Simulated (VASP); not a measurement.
# TaAl5B (P-3m1) in VASP: a series of runs

The runs below take TaAl5B through single point, relaxation of cell and atoms, with PBE.

Everything below comes from runs of VASP 6.6.1. Logs are shortened: lines on timing, memory, paths and dates and some standing lists are left out, and cuts for length are marked.

**1. The cell of the first run**

It takes space group P-3m1 (No. 164, trigonal). The conventional cell has a = 2.959 Å, b = 2.959 Å, c = 28.654 Å, α = 90.00°, β = 90.00°, γ = 120.00°. Within 3.2 Å of Ta (site symmetry 3m) lie 6 B at 2.43 to 2.44 Å and 3 Al at 2.82 Å and 6 Ta at 2.96 Å. Al (site symmetry 3m) has 12 Al at 2.84 to 2.96 Å within 3.7 Å. Within 3.7 Å of Al (site symmetry 3m) lie 12 Al at 2.84 to 2.96 Å. Al (site symmetry 3m) has 12 Al at 2.87 to 2.96 Å within 3.8 Å. Within 3.8 Å of Al (site symmetry 3m) lie 12 Al at 2.87 to 2.96 Å. Al (site symmetry 3m) has 3 Ta at 2.82 Å and 9 Al at 2.86 to 2.96 Å within 3.7 Å. B (site symmetry 3m) has 3 B at 1.71 Å within 2.3 Å.

**2. Single point, PBE**

Contents of INCAR:

```
PREC = Accurate ; ENCUT = 520
EDIFF = 1E-6 ; ISMEAR = 0
SIGMA = 0.2 ; LREAL = F
LASPH = T ; NELM = 60
ALGO = Fast ; ISIF = 2
LWAVE = F ; LCHARG = T
GGA = PE ; LELF = T
LVHAR = T ; NBANDS = 42
```

Contents of KPOINTS:

```
regular mesh
0
Gamma
  6 6 1
```

Contents of POSCAR:

```
TaAl5B
1.0
    2.9590584569      0.0000000000      0.0000000000
   -1.4795292285      2.5626197950      0.0000000000
    0.0000000000      0.0000000000     28.6541505342
Ta Al B
2 10 2
Direct
    0.0000000000      0.0000000000      0.4395552908
    0.0000000000      0.0000000000      0.5604447092
    0.6666666667      0.3333333333      0.2810314944
    0.0000000000      0.0000000000      0.2017834540
    0.3333333333      0.6666666667      0.1209994479
    0.6666666667      0.3333333333      0.0404146985
    0.3333333333      0.6666666667      0.9595853015
    0.6666666667      0.3333333333      0.6387883249
    0.3333333333      0.6666666667      0.3612116751
    0.0000000000      0.0000000000      0.7982165460
    0.6666666667      0.3333333333      0.8790005521
    0.3333333333      0.6666666667      0.7189685056
    0.3333333333      0.6666666667      0.5001702174
    0.6666666667      0.3333333333      0.4998297826
```

Potentials or basis: VASP PAW PBE potentials, release 64 (Ta_pv, Al, B).

Run with:

```
> cat potpaw_PBE.64/Ta_pv/POTCAR potpaw_PBE.64/Al/POTCAR potpaw_PBE.64/B/POTCAR > POTCAR
> mpirun -np 1 vasp_std > vasp.out
```

OUTCAR:

```text
PREC = Accurate
   ENCUT = 520
   EDIFF = 1E-6
   ISMEAR = 0
   LREAL = F
   LASPH = T
   NELM = 60
   ISIF = 2
   GGA = PE

 ion  position               nearest neighbor table
   1  0.000  0.000  0.440-  14 2.43  14 2.43  14 2.43  13 2.44  13 2.44  13 2.44   9 2.82   9 2.82
                             9 2.82   2 3.46
   2  0.000  0.000  0.560-  13 2.43  13 2.43  13 2.43  14 2.44  14 2.44  14 2.44   8 2.82   8 2.82
                             8 2.82   1 3.46
   3  0.667  0.333  0.281-   4 2.84   4 2.84   4 2.84   9 2.86   9 2.86   9 2.86
   4  0.000  0.000  0.202-   3 2.84   3 2.84   3 2.84   5 2.88   5 2.88   5 2.88
   5  0.333  0.667  0.121-   6 2.87   6 2.87   6 2.87   4 2.88   4 2.88   4 2.88
   6  0.667  0.333  0.040-   5 2.87   5 2.87   5 2.87   7 2.88   7 2.88   7 2.88
   7  0.333  0.667  0.960-  11 2.87  11 2.87  11 2.87   6 2.88   6 2.88   6 2.88
   8  0.667  0.333  0.639-   2 2.82   2 2.82   2 2.82  12 2.86  12 2.86  12 2.86
   9  0.333  0.667  0.361-   1 2.82   1 2.82   1 2.82   3 2.86   3 2.86   3 2.86
  10  0.000  0.000  0.798-  12 2.84  12 2.84  12 2.84  11 2.88  11 2.88  11 2.88
  11  0.667  0.333  0.879-   7 2.87   7 2.87   7 2.87  10 2.88  10 2.88  10 2.88
  12  0.333  0.667  0.719-  10 2.84  10 2.84  10 2.84   8 2.86   8 2.86   8 2.86
  13  0.333  0.667  0.500-  14 1.71  14 1.71  14 1.71   2 2.43   2 2.43   2 2.43   1 2.44   1 2.44
                             1 2.44
  14  0.667  0.333  0.500-  13 1.71  13 1.71  13 1.71   1 2.43   1 2.43   1 2.43   2 2.44   2 2.44
                             2 2.44

  LATTYP: Found a hexagonal cell.
 ALAT       =     2.9590584569
 C/A-ratio  =     9.6835364869

  Lattice vectors:

 A1 = (   2.9590584569,   0.0000000000,   0.0000000000)
 A2 = (  -1.4795292285,   2.5626197950,   0.0000000000)
 A3 = (   0.0000000000,   0.0000000000,  28.6541505342)

Analysis of symmetry for initial positions (statically):
=====================================================================
 Subroutine PRICEL returns:
 Original cell was already a primitive cell.

 Routine SETGRP: Setting up the symmetry group for a
 hexagonal supercell.

 Subroutine GETGRP returns: Found 12 space group operations
 (whereof 12 operations were pure point group operations)
 out of a pool of 24 trial point group operations.

The static configuration has the point symmetry D_3d.

Analysis of symmetry for dynamics (positions and initial velocities):
=====================================================================
 Subroutine PRICEL returns:
 Original cell was already a primitive cell.

 Routine SETGRP: Setting up the symmetry group for a
[... 129 lines left out ...]
   IALGO  =     68    algorithm
   IMIX   =      4    mixing-type and parameters
     AMIX     =   0.40;   BMIX     =  1.00
     AMIX_MAG =   1.60;   BMIX_MAG =  1.00
  volume/ion in A,a.u.               =      15.52       104.74
  Fermi-wavevector in a.u.,A,eV,Ry     =   1.054085  1.991932 15.117375  1.111096
  Thomas-Fermi vector in A             =   2.189232
   LORBIT       =      0    0 simple, 1 ext, 2 COOP (PROOUT), +10 PAW based schemes
   GGA     = PE    functional components
   LHFCALC =     F    Hartree Fock is set to
   AEXX    =    0.0000 exact exchange contribution
   IVDW    =     0    specifies the selected vdW correction
   LEPSILON=     F    determine dielectric tensor
   LRPA    =     F    only Hartree local field effects (RPA)
 non-spin polarized calculation
 RMM-DIIS sequential band-by-band and
 Gauss-broadening in eV      SIGMA  =   0.20
  energy-cutoff  :      520.00
  volume of cell :      217.28
 maximum number of plane-waves:      5951
 NGX is ok and might be reduce to    24
   NGX = 11   NGY = 11   NGZ =107

 number of electron      58.0000000 magnetization

 Free energy of the ion-electron system (eV)
  ---------------------------------------------------
  ext. energy  EPLUGINS =         0.00000000
  ---------------------------------------------------
  free energy    TOTEN  =       -77.20324052 eV

  energy without entropy =      -77.11300994  energy(sigma->0) =      -77.15812523

 E-fermi :   7.5823     XC(G=0): -10.6460

 val. band max:        7.5584472157   @ k =   0.3333   0.1667   0.0000
 cond. band min:       7.7393364543   @ k =   0.0000   0.0000   0.0000
 fundamental gap:      0.1808892385
 Fermi energy:         7.5822935123

 k-point     1 :       0.0000    0.0000    0.0000
  band No.  band energies     occupation
      1     -27.1418      2.00000
      2     -27.0360      2.00000
      3     -26.4307      2.00000
      4     -26.4307      2.00000
      5     -26.4237      2.00000
      6     -26.4237      2.00000
[... 297 lines left out ...]
     40       8.9780      0.00000
     41       9.2921      0.00000
 [bands above 41 left out]

------------------------ aborting loop because EDIFF is reached ----------------------------------------

  FORCE on cell =-STRESS in cart. coord.  units (eV):
  Direction    XX          YY          ZZ          XY          YZ          ZX
  --------------------------------------------------------------------------------------
  -------------------------------------------------------------------------------------
  Total        0.2681426      0.2681426      0.0637752     -0.0000000     -0.0000000      0.0000000
  in kB        1.9772021      1.9772021      0.4702588     -0.0000000     -0.0000000      0.0000000
  external PRESSURE =       1.4748877 kB  Pullay stress =       0.0000000 kB

 VOLUME and BASIS-vectors are now :
 -----------------------------------------------------------------------------
  energy-cutoff  :      520.00
  volume of cell :      217.28
      direct lattice vectors                 reciprocal lattice vectors
     2.959058457  0.000000000  0.000000000     0.337945334  0.195112830  0.000000000
    -1.479529228  2.562619795  0.000000000     0.000000000  0.390225660  0.000000000
     0.000000000  0.000000000 28.654150534     0.000000000  0.000000000  0.034898958

 POSITION                                       TOTAL-FORCE (eV/Angst)
 -----------------------------------------------------------------------------------
      0.00000      0.00000     12.59508         0.000000      0.000000     -0.036973
      0.00000      0.00000     16.05907         0.000000      0.000000      0.036973
      1.47953      0.85421      8.05272         0.000000      0.000000     -0.024024
      0.00000      0.00000      5.78193        -0.000000      0.000000      0.000040
     -0.00000      1.70841      3.46714         0.000000      0.000000     -0.004299
      1.47953      0.85421      1.15805        -0.000000      0.000000      0.020741
     -0.00000      1.70841     27.49610         0.000000      0.000000     -0.020741
      1.47953      0.85421     18.30394         0.000000     -0.000000     -0.038626
     -0.00000      1.70841     10.35021        -0.000000      0.000000      0.038626
      0.00000      0.00000     22.87222         0.000000     -0.000000     -0.000040
      1.47953      0.85421     25.18701         0.000000     -0.000000      0.004299
     -0.00000      1.70841     20.60143         0.000000      0.000000      0.024024
     -0.00000      1.70841     14.33195         0.000000     -0.000000     -0.005258
      1.47953      0.85421     14.32220        -0.000000      0.000000      0.005258
 -----------------------------------------------------------------------------------
    total drift:                                0.000000      0.000000      0.000000

  FREE ENERGIE OF THE ION-ELECTRON SYSTEM (eV)
  ---------------------------------------------------
  free  energy   TOTEN  =       -77.2032405239 eV

  energy  without entropy=      -77.1130099414  energy(sigma->0) =      -77.15812523
```

It took 1.9 min on 1 thread of Intel Xeon Platinum 8488C (Sapphire Rapids), shared host; peak memory 0.37 GiB.

What came out:

* Free energy: -77.2032 eV
* Pressure: 0.1 GPa
* Largest force: 0.039 eV/Å
* Band gap on the k mesh: zero (bands 29 and 30 overlap by 3.08 eV)

Forces on the atoms (eV/Å):
```
Ta   0.000  0.000 -0.037
Ta   0.000  0.000  0.037
Al   0.000  0.000 -0.024
Al   0.000  0.000  0.000
Al   0.000  0.000 -0.004
Al   0.000  0.000  0.021
Al   0.000  0.000 -0.021
Al   0.000  0.000 -0.039
Al   0.000  0.000  0.039
Al   0.000  0.000  0.000
Al   0.000  0.000  0.004
Al   0.000  0.000  0.024
B    0.000  0.000 -0.005
B    0.000  0.000  0.005
```

Caveat: the k points lie up to 0.41 Å⁻¹ apart, too coarse for converged energies and pressures of a metal; spin-orbit coupling is left out, which moves the levels of the heavy elements.

**3. Relaxation of cell and atoms, PBE**

This run uses another cell than the first one, of 14.86 Å³/atom.

Contents of INCAR:

```
SYSTEM = TaAl5B
ALGO = Normal
EDIFF = 1E-7
EDIFFG = -0.08
ENCUT = 600
GGA = PE
IBRION = 2
ISIF = 3
ISMEAR = 0
LASPH = .True.
LCHARG = .False.
LREAL = .False.
LWAVE = .False.
NELM = 60
NSW = 36
PREC = Accurate
SIGMA = 0.2
```

Contents of KPOINTS:

```
k-points
0
Gamma
  6 6 1
  0 0 0
```

Contents of POSCAR:

```
TaAl5B
1.0
    3.1000000000      0.0000000000      0.0000000000
   -1.5500000000      2.6846787500      0.0000000000
    0.0000000000      0.0000000000     25.0000000000
Ta Al B
2 10 2
Direct
    0.0000000000      0.0000000000      0.4340000000
    0.0000000000      0.0000000000      0.5660000000
    0.6666666700      0.3333333300      0.2760000000
    0.0000000000      0.0000000000      0.1970000000
    0.3333333300      0.6666666700      0.1180000000
    0.6666666700      0.3333333300      0.0390000000
    0.3333333300      0.6666666700      0.9610000000
    0.6666666700      0.3333333300      0.6450000000
    0.3333333300      0.6666666700      0.3550000000
    0.0000000000      0.0000000000      0.8030000000
    0.6666666700      0.3333333300      0.8820000000
    0.3333333300      0.6666666700      0.7240000000
    0.3333333300      0.6666666700      0.5000000000
    0.6666666700      0.3333333300      0.5000000000
```

Potentials or basis: VASP PAW PBE potentials, release 64 (Ta_pv, Al, B).

Run with:

```
> cat potpaw_PBE.64/Ta_pv/POTCAR potpaw_PBE.64/Al/POTCAR potpaw_PBE.64/B/POTCAR > POTCAR
> mpirun -np 1 vasp_std > vasp.out
```

Wall time 31 min (1 thread of Intel Xeon Platinum 8488C (Sapphire Rapids), shared host); peak memory 0.46 GiB.

The run converged. Its results:

| Quantity | Value |
| --- | --- |
| Free energy | -77.2043 eV |
| Relaxed volume | 15.56 Å³/atom |
| Relaxed cell | a = 2.962 Å, b = 2.962 Å, c = 28.676 Å, α = 90.00°, β = 90.00°, γ = 120.00° |
| Space group after relaxing (to 0.1 Å) | P-3m1 (No. 164) |
| Energy gained by relaxing | 140.3 meV/atom |
| Ionic steps | 23 |
| Pressure after relaxing | -0.1 GPa |
| Largest force after relaxing | 0.036 eV/Å |

Forces on the atoms (eV/Å):
```
Ta   0.000  0.000 -0.016
Ta   0.000  0.000  0.016
Al   0.000  0.000 -0.002
Al   0.000  0.000  0.036
Al   0.000  0.000 -0.013
Al   0.000  0.000  0.020
Al   0.000  0.000 -0.020
Al   0.000  0.000  0.006
Al   0.000  0.000 -0.006
Al   0.000  0.000 -0.036
Al   0.000  0.000  0.013
Al   0.000  0.000  0.002
B    0.000  0.000  0.006
B    0.000  0.000 -0.006
```

Stress tensor (GPa, compression positive):
```
-0.06  0.00  0.00
 0.00 -0.06  0.00
 0.00  0.00 -0.19
```

Step by step:
| step | energy change (eV) | largest force (eV/Å) | pressure (GPa) | volume (Å³) |
| --- | --- | --- | --- | --- |
| 1 | 0.0000 | 2.1540 | 6.98 | 208.06 |
| 2 | -1.1291 | 0.8968 | -4.93 | 227.65 |
| 3 | -1.1391 | 0.8024 | -4.05 | 225.68 |
| 4 | -1.5586 | 0.8078 | -0.08 | 216.97 |
| 5 | -1.6166 | 1.5332 | 3.16 | 211.56 |
| 6 | -1.7238 | 0.9736 | 3.24 | 211.09 |
| 7 | -1.7326 | 1.0906 | 3.16 | 211.20 |
| 8 | -1.8474 | 0.4085 | -0.14 | 216.33 |
| 9 | -1.8518 | 0.3854 | -0.89 | 217.60 |
| 10 | -1.8727 | 0.3380 | -0.45 | 216.70 |
| 11 | -1.8869 | 0.3048 | 0.35 | 215.16 |
| 12 | -1.9021 | 0.2417 | 0.31 | 215.38 |
| 13 | -1.9284 | 0.1720 | 0.25 | 216.04 |
| 14 | -1.9310 | 0.1765 | 0.25 | 216.32 |
| 15 | -1.9416 | 0.1501 | -0.31 | 217.58 |
| 16 | -1.9445 | 0.1577 | -0.79 | 218.69 |
| 17 | -1.9505 | 0.1495 | -0.46 | 218.24 |
| 18 | -1.9546 | 0.1370 | 0.06 | 217.53 |
| 19 | -1.9546 | 0.1406 | 0.11 | 217.46 |
| 20 | -1.9574 | 0.1090 | 0.09 | 217.50 |
| 21 | -1.9618 | 0.1265 | 0.04 | 217.64 |
| 22 | -1.9620 | 0.1509 | 0.02 | 217.68 |
| 23 | -1.9638 | 0.0355 | -0.10 | 217.81 |

Final structure:
```cif
data_structure
_symmetry_space_group_name_H-M 'P 1'
_symmetry_Int_Tables_number 1
_cell_length_a 2.9615
_cell_length_b 2.9615
_cell_length_c 28.6757
_cell_angle_alpha 90.000
_cell_angle_beta 90.000
_cell_angle_gamma 120.000
_cell_volume 217.81
loop_
_atom_site_label
_atom_site_type_symbol
_atom_site_fract_x
_atom_site_fract_y
_atom_site_fract_z
_atom_site_occupancy
Ta1 Ta 0.00000 0.00000 0.43959 1
Ta2 Ta 0.00000 0.00000 0.56041 1
Al1 Al 0.66667 0.33333 0.28079 1
Al2 Al 0.00000 0.00000 0.20139 1
Al3 Al 0.33333 0.66667 0.12084 1
Al4 Al 0.66667 0.33333 0.04036 1
Al5 Al 0.33333 0.66667 0.95964 1
Al6 Al 0.66667 0.33333 0.63864 1
Al7 Al 0.33333 0.66667 0.36136 1
Al8 Al 0.00000 0.00000 0.79861 1
Al9 Al 0.66667 0.33333 0.87916 1
Al10 Al 0.33333 0.66667 0.71921 1
B1 B 0.33333 0.66667 0.50014 1
B2 B 0.66667 0.33333 0.49986 1
```

Levels at points of the mesh, in eV from the Fermi level:
```tsv
k point	band 25	band 26	band 27	band 28	band 29	band 30	band 31	band 32	band 33	band 34
(0.00, 0.00, 0.00)	-0.86	0.16	0.16	0.54	0.97	0.97	1.99	2.30	2.30	2.99
(0.50, 0.00, 0.00)	-2.72	-2.63	-1.94	-1.73	-1.49	-0.59	-0.28	0.24	0.47	1.16
```

Caveat: the k points lie up to 0.41 Å⁻¹ apart in the final cell; the highest band isn't always empty, so the run may have too few bands; spin-orbit coupling is left out, which moves the levels of the heavy elements; the relaxation stopped at a loose force limit of 0.08 eV/Å, so its end isn't a converged minimum.

(Part 1 of 2 ends here.)

The «fundamental gap» in VASP's log is the distance between the sampled levels on either side of the Fermi energy, which even a metal has on a finite mesh.

A second look at the settings:

The output of one of the VASP runs behind these results (TaAl5B, PBE, 6×6×1 mesh) holds a warning:

```
Your highest band is occupied at some k-points! Unless you are
performing a calculation for an insulator or semiconductor, without
unoccupied bands, you have included TOO FEW BANDS!! Please increase
the parameter NBANDS in file INCAR to ensure that the highest band
is unoccupied at all k-points. It is always recommended to include
a few unoccupied bands to accelerate the convergence of
molecular-dynamics runs (even for insulators or semiconductors),
since the presence of unoccupied bands improves wavefunction
prediction and helps to suppress 'band-crossings'.
```

With 37 bands the highest one wasn't always empty. A run without an empty band can't tell whether further states should be occupied, and if they should, its results are off.

The run was repeated with this line in the INCAR, all else as before:

```
NBANDS = 52
```

The warning no longer appears.

|  | first run | second run |
| --- | --- | --- |
| energy per atom, σ → 0 (eV) | -5.5114 | -5.5113 |
| relaxed volume per atom (Å³) | 15.56 | 15.53 |
| relaxed length of the first cell vector (Å) | 2.962 | 2.961 |
| relaxed length of the third cell vector (Å) | 28.676 | 28.626 |

Here the values hardly move, which could only be known by checking.

Both runs used VASP 6.6.1, the later one in a build with local bug fixes. The second took 31 min on one core of an Intel Xeon Platinum 8259CL, on a shared host.
